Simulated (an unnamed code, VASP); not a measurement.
# Cross-check of Te2Mo between VASP and the unnamed code, part 2 of 2

One calculation is typed for both programs; each brings its own data sets. How far apart do they land? The cell is taken from a series of runs on this material, whose earlier steps may have relaxed, scaled, displaced or heated it; both programs get it as it stands.

VASP 6.6.1 and the unnamed code.

So far: Set-up; VASP: zone-centre phonons, PBEsol.

## 3. The unnamed code: zone-centre phonons, PBEsol

Level of this step: the unnamed code beside VASP: Kohn-Sham DFT, plane waves, PBEsol (unnamed code).

The unnamed code runs on its PAW soft_1 files.

The same cell, functional, mesh and smearing now go to the unnamed code, which takes its cutoff from its data sets.

Contents of input.yaml:

```yaml
crystal:
  lattice:
    - [3.4296028271, 0.0, 0.0]
    - [-1.7148014135, 2.9701231731, 0.0]
    - [0.0, 0.0, 30.424]
  atoms:
    - { symbol: Mo, position: [0.0, 0.0, 0.328687878] }
    - { symbol: Te, position: [0.3333333333, 0.6666666667, 0.3899785126] }
    - { symbol: Te, position: [0.6666666667, 0.3333333333, 0.2673972434] }
  periodic: [true, true, false]
kpoints:
  mp_grid: { grid: [15, 15, 1] }
hamiltonian:
  xc: pbesol
  pseudopotentials: { kind: paw, paw: { folder: soft_1 }, xc_functional: pbe }
scf:
  occupations: { method: methfessel_paxton, width: 0.2 }
output:
  eigenvalues: true
phonons:
  method: dfpt
```

The run is started by

```bash
$ dft run input.yaml --threads 4 --pin off --max-ram 16384MiB --backend cpu --events-out ev --progress --plain --runs-dir out
```

Numbers of over 12 decimals in the logs are rounded to 6 here.

What it wrote:

```text
Warning: crystal.symmetry: narrowed to the stabiliser of the run's FFT grids — unitary ops 12 → 6. A phonons.method: dfpt run fills in the rows of the dynamical matrix that it does not solve by its symmetry operations, which is exact only for operations that map its FFT grids onto themselves: filled in by any other, the frequencies could depend on the order in which like atoms are typed, or, by more than the grids' own error, on where the crystal sits among the grids' points. Excluded: 6 operations. The run can therefore solve more perturbations, solve them on more k-points, or both, and cost more. [rest of the remark cut]
Engine: dft, aarch64-unknown-linux-gnu
Pseudopotentials: kind: paw
Pseudopotential: Mo, paw, valence charge 14, recommended cutoff 420 eV (normal), soft_1/Mo.paw
Pseudopotential: Te, paw, valence charge 16, recommended cutoff 420 eV (normal), soft_1/Te.paw
Functional definition: PBEsol
  exchange = pbesol_x
  correlation = pbesol_c
Crystal: 3 atoms, lattice volume = 309.909 Å³
Basis set: ecut = 420 eV, 6041 PW (Γ), exchange–correlation on 48×48×432 points (8 copies of the dense FFT grid, shifted against one another)
Bands: 28, of which v1, the nominal top of the filled ones, is band 23 counted from 1 (22 counted from 0)
Symmetry: 12 space group operations
k-points: 64 of 225 (irreducible under 2 space group operations, time reversal used)
Non-local potential: Mo, projectors of the file, l = 0: 3, l = 1: 2, l = 2: 2, l = 3: 1
Non-local potential: Te, projectors of the file, l = 0: 2, l = 1: 2, l = 2: 2, l = 3: 1
PAW form: soft (Blöchl's): semilocal exchange-correlation on the pseudo side does not see the compensation charge
PAW frozen core: Mo, regenerated for the run's functional, and the local potential with it (the file was generated under x = pbe(κ = 0.804, μ = 0.219515), c = pbe(β = 0.066725))
PAW frozen core: Te, regenerated for the run's functional, and the local potential with it (the file was generated under x = pbe(κ = 0.804, μ = 0.219515), c = pbe(β = 0.066725))
PAW one-centre angular grid: Mo, 590 points (default); XC on 64 Gauss nodes
PAW one-centre angular grid: Te, 590 points (default); XC on 64 Gauss nodes
Initial density: superposition of atomic densities (neutral atoms: chi_scale 0, normalization atom)
Initial wavefunctions: pseudopotential atomic-orbital guess
Functional: x = pbesol(κ = 0.804, μ = 0.123457), c = pbesol(β = 0.046)
SCF iter   1: F=—  HF=-18701.704690 eV  |F-HF|=—  |Δ(HF+E_count)|=         —  Δρ=2.37e-2  dr2=2.39e0  ethr=3.10e-3  ⟨swp⟩=15.9  Hψ=13888  notcnv=0
preconditioner: auto → LDOS  [metal: Δε(μ)=0.092 eV  Ē_g=7.747 eV  σ=0.200 eV  W_gap=0.35  n_scr=18 (ndim 8)  ℏωp=8.9 eV  f_vac=0.735  D(μ)=0.83/eV (n_scr^D=6)  β→1.0]
SCF iter   2: F=—  HF=-18701.601257 eV  |F-HF|=—  |Δ(HF+E_count)|=   1.03e-1  S|Δr|=    0.00e0  Δρ=2.32e-2  dr2=2.41e0  ethr=3.10e-3  ⟨swp⟩=4.3  Hψ=5086  notcnv=0  defer=7
SCF iter   3: F=—  HF=-18700.995772 eV  |F-HF|=—  |Δ(HF+E_count)|=   6.05e-1  S|Δr|=    0.00e0  Δρ=3.75e-3  dr2=8.30e-2  ethr=3.10e-3  ⟨swp⟩=3.7  Hψ=4750  notcnv=0  defer=7
SCF iter   4: F=—  HF=-18700.982091 eV  |F-HF|=—  |Δ(HF+E_count)|=   1.37e-2  S|Δr|=    0.00e0  Δρ=8.41e-4  dr2=7.02e-3  ethr=1.80e-4  ⟨swp⟩=2.5  Hψ=3068  notcnv=0  defer=3
SCF iter   5: F=—  HF=-18700.980510 eV  |F-HF|=—  |Δ(HF+E_count)|=   1.58e-3  S|Δr|=    0.00e0  Δρ=2.36e-4  dr2=2.78e-4  ethr=1.53e-5  ⟨swp⟩=4.1  Hψ=4433  notcnv=0  defer=3
SCF iter   6: F=—  HF=-18700.980544 eV  |F-HF|=—  |Δ(HF+E_count)|=   3.41e-5  S|Δr|=    0.00e0  Δρ=5.73e-5  dr2=5.75e-6  ethr=6.05e-7  ⟨swp⟩=3.5  Hψ=3597  notcnv=0  defer=3
SCF iter   7: F=—  HF=-18700.980552 eV  |F-HF|=—  |Δ(HF+E_count)|=   8.14e-6  S|Δr|=    0.00e0  Δρ=9.61e-6  dr2=1.88e-7  ethr=1.25e-8  ⟨swp⟩=3.5  Hψ=4083  notcnv=0  defer=3
SCF iter   8: F=—  HF=-18700.980546 eV  |F-HF|=—  |Δ(HF+E_count)|=   5.83e-6  S|Δr|=    0.00e0  Δρ=1.46e-6  dr2=5.47e-9  ethr=4.08e-10  ⟨swp⟩=4.2  Hψ=4389  notcnv=0  defer=3
SCF iter   9: F=—  HF=-18700.980546 eV  |F-HF|=—  |Δ(HF+E_count)|=   1.78e-8  S|Δr|=    0.00e0  Δρ=2.67e-7  dr2=6.48e-10  ethr=1.19e-11  ⟨swp⟩=3.6  Hψ=4199  notcnv=0  defer=3
SCF iter  10: F=-18700.980546 eV  HF=-18700.980546 eV  |F-HF|=9.46e-11  |Δ(HF+E_count)|=   1.92e-9  S|Δr|=    0.00e0  Δρ=3.85e-8  dr2=6.62e-12  ethr=1.00e-12  ⟨swp⟩=15.4  Hψ=16789  notcnv=0
SCF 1 converged in 10 iterations: F = -18700.980546 eV  dr2 = 6.62e-12
  greatest PAW one-centre occupation: 0.998 electrons in one spin orbital (limit 2), on the Mo atom at site 0 (counted from 0), in its partial waves of l = 0
DFPT response loops at Γ: preconditioner auto → none (partly filled bands, converged f_vac=0.740); β = 0.50; Broyden in place of MSR1
SCF converged after 10 iterations
Stability not checked: this state was not tested for a lower state beside it, because cold or Methfessel-Paxton smearing, or corrected tetrahedra, fill the levels in a way that the test cannot read (fill_not_monotonic; see scf.lower_state_search)
Free energy (F): -18700.980546 eV
Harris-Foulkes:  -18700.980546 eV  (|F-HF|=9.46e-11)
Internal energy: -18700.984876 eV  (E = F + TS)
E sigma→0 (E₀):  -18700.981629 eV
Entropy (-TS):   0.004330 eV (1.443 meV/atom)
Fermi energy:    -4.249291 eV
--- Per-component energies (eV) ---
  E_band       = -1363.139566
  E_kinetic    = 769.334088
  E_local      = -111371.442219  (includes V_loc(G=0)·N_el)
  E_nonlocal   = 289.089793
  E_hartree    = 55164.411683
  E_xc         = -418.583932
  E_vxc        = -423.474118  (∫ρ·V_xc dr)
  E_paw        = -12342.988021  (= ΣΔE_a)
  E_vpaw       = -955.470239  (= ΣTr[D̂ρ^β])
  E_aug_tail   = 0.000219  (compensation charges beyond the density's cutoff)
  E_ewald      = 49208.234589
  E_core_change = 0.958922  (= ΣΔE_core)
  E_smearing   = 0.004330  (= −TS)
  E_closure    = -0.000000  (closes the sum)
  Σ components = -18700.980546   (vs F -18700.980546, Δ=0.00e0)
--- Band table (eV; the first three rows and the last of 64) ---
  k-point 0: bands = [... 19 lower, -6.6415, -5.7441, -4.9755, -4.9755, -2.5249, -2.5249, -0.6729, -0.4329, ... 1 higher]
  k-point 1: bands = [... 19 lower, -6.4993, -5.7430, -5.0904, -5.0582, -2.8521, -2.5116, -0.9075 (-0.9075°), -0.5764, ... 1 higher]
  k-point 2: bands = [... 19 lower, -6.4120, -5.8560, -5.3922, -5.2339, -3.4042, -2.5361, -1.7817, -0.7862, ... 1 higher]
  k-point 63: bands = [... 19 lower, -7.8095, -7.5481, -6.7584, -4.4950, -4.1349, -3.0642, -2.8344, -1.1277, ... 1 higher]
  ° read free of the cell's end (the report's vacuum.weakly_bound_levels)
--- Phonons (Γ-DFPT): 6 representative perturbations + reference, on 64 of 225 k-points (Σ response iterations 27) ---
  ASR residual: 4.169e-5 → 0.000e0 eV/Å²; symmetrization residual: 2.523e-5 eV/Å²
  The last average, over the group as it would stand without the narrowing to the FFT grids, took up to 6.934e-6 eV/Å² of the zone centre's force constants
  ASR residual per site (eV/Å²): 1.43e-5 2.67e-5 4.17e-5
  Γ frequencies (cm⁻¹): 0.00 0.00 0.00 112.59 112.59 162.99 180.71 180.71 249.05
  non-analytic LO–TO correction: not included (Born effective charges unavailable; polar crystals: no LO–TO splitting at Γ)
```

Run time: 2.1 min. Hardware: 4 threads of Arm Neoverse V1, shared host; peak memory 2 GiB.

The column dr2 measures how far the density is from self-consistency, as an energy; F and HF (Harris–Foulkes) agree once it is small.

## 4. Differences

Known differences besides the potentials themselves: the unnamed code cuts the interaction across the vacuum, VASP repeats the sheet with a dipole correction (LDIPOL); the data sets hold 46 valence electrons in the unnamed code (on its PAW soft_1 files) and 26 in VASP; the cutoff is 420 eV in the unnamed code and 500 eV in VASP; the unnamed code makes its cores anew for this functional, VASP keeps those of its PBE data sets. Total energies have different zeros and are not compared.

The two programs side by side:

| quantity | unnamed code | VASP | difference |
| --- | --- | --- | --- |
| frequency 1 of the sorted lists (cm⁻¹) | 0.0 | -122.0 | +122.0 |

That frequency is where the two lists differ most. Here are all the zone-centre modes by rising frequency (cm⁻¹; imaginary ones negative). Three are rigid translations and should lie at zero:

| program | modes |
| --- | --- |
| unnamed code | 0.0, 0.0, 0.0, 112.6, 112.6, 163.0, 180.7, 180.7, 249.1 |
| VASP | -122.0, -0.1, -0.1, 112.6, 112.6, 163.6, 180.9, 180.9, 360.0 |

Not compared: the zone-centre modes one by one (VASP has an acoustic mode far from zero). Where the cell holds vacuum, a pressure given here is an average over it and none of the material.

## 5. Results

```yaml
difference_in_frequency_1_of_the_sorted_lists_zone_centre_phonons_pbesol: 122 cm⁻¹
```

In words: The difference in frequency 1 of the sorted lists is 122 cm⁻¹ (zone-centre phonons, PBEsol). The data sets hold unlike numbers of valence electrons (46 in the unnamed code and 26 in VASP), so part of the differences may come from the potentials. What causes the difference of the zone-centre phonons, PBEsol pair stays open here. Such differences can come from data sets, numerical settings and the points named under the comparisons, not from the functional's error against experiment.

## Correction: the dipole correction in a response run

The run discussed here is shown in an earlier part, not in this one.

The input of VASP's phonon run of Te2Mo at PBEsol combines linear response (IBRION = 8) with the dipole correction (LDIPOL). VASP doesn't warn of that, but in this version the combination can spoil the modes that move atoms along the normal. The modes show it: a free slab can be moved in any direction at no cost, so three of them must be zero, yet only two lie within 10 cm⁻¹ of zero.

The rerun leaves the dipole correction out. Changes to INCAR:

```diff
-LDIPOL = .TRUE.
-IDIPOL = 3
-DIPOL = 0.5 0.5 0.329
-LVHAR = .TRUE.
```

VASP rounds the bands to 24 for these ranks. The runs side by side:

| run | LDIPOL |
| --- | --- |
| first run | on |
| rerun | off |
| finite displacements | on |

The modes in cm⁻¹, with imaginary ones negative and each column sorted, so that a row need not be the same vibration throughout:

| no. | first run | rerun | finite displacements | unnamed code, unchanged |
| --- | --- | --- | --- | --- |
| 1 | -122.0 | -0.1 | 0.0 | 0.0 |
| 2 | -0.1 | -0.1 | 0.0 | 0.0 |
| 3 | -0.1 | -0.1 | 0.0 | 0.0 |
| 4 | 112.6 | 112.6 | 112.6 | 112.6 |
| 5 | 112.6 | 112.6 | 112.6 | 112.6 |
| 6 | 163.6 | 163.6 | 163.5 | 163.0 |
| 7 | 180.9 | 180.9 | 180.8 | 180.7 |
| 8 | 180.9 | 180.9 | 180.8 | 180.7 |
| 9 | 360.0 | 250.0 | 250.0 | 249.1 |

Finite displacements (IBRION = 6) are an independent check, and do work with the dipole correction. Row by row, the rerun and that check differ by at most 0.1 cm⁻¹. The first run was on 2 MPI ranks of AMD EPYC 9R45 (Zen 5), shared host. The new runs used another build of VASP 6.6.1, on 16 MPI ranks of AMD EPYC (Zen 3) in a virtual machine, shared host.

Row by row, the first run and the rerun differ most at no. 1 (-122.0 against -0.1 cm⁻¹) and no. 9 (360.0 against 250.0 cm⁻¹). Row by row, the rerun and the unnamed code differ by at most 1.0 cm⁻¹. The new values replace the first ones. The other numbers above are still those of the first settings.

[Lines on the potential files, build, host, timing and source positions are cut from VASP's logs without a mark.]

[Logs are printed without paths, hosts, clocks, repeated set-up lines and the standing remarks that a program may print on its own settings, such as how far it seeks lower states.]

[Hosts, paths, dates, database ids (printed as entryN), source tags and the programs' standing remarks are cut or masked in the printed files.]

[VASP runs that did not converge can be left out without a line of their own.]
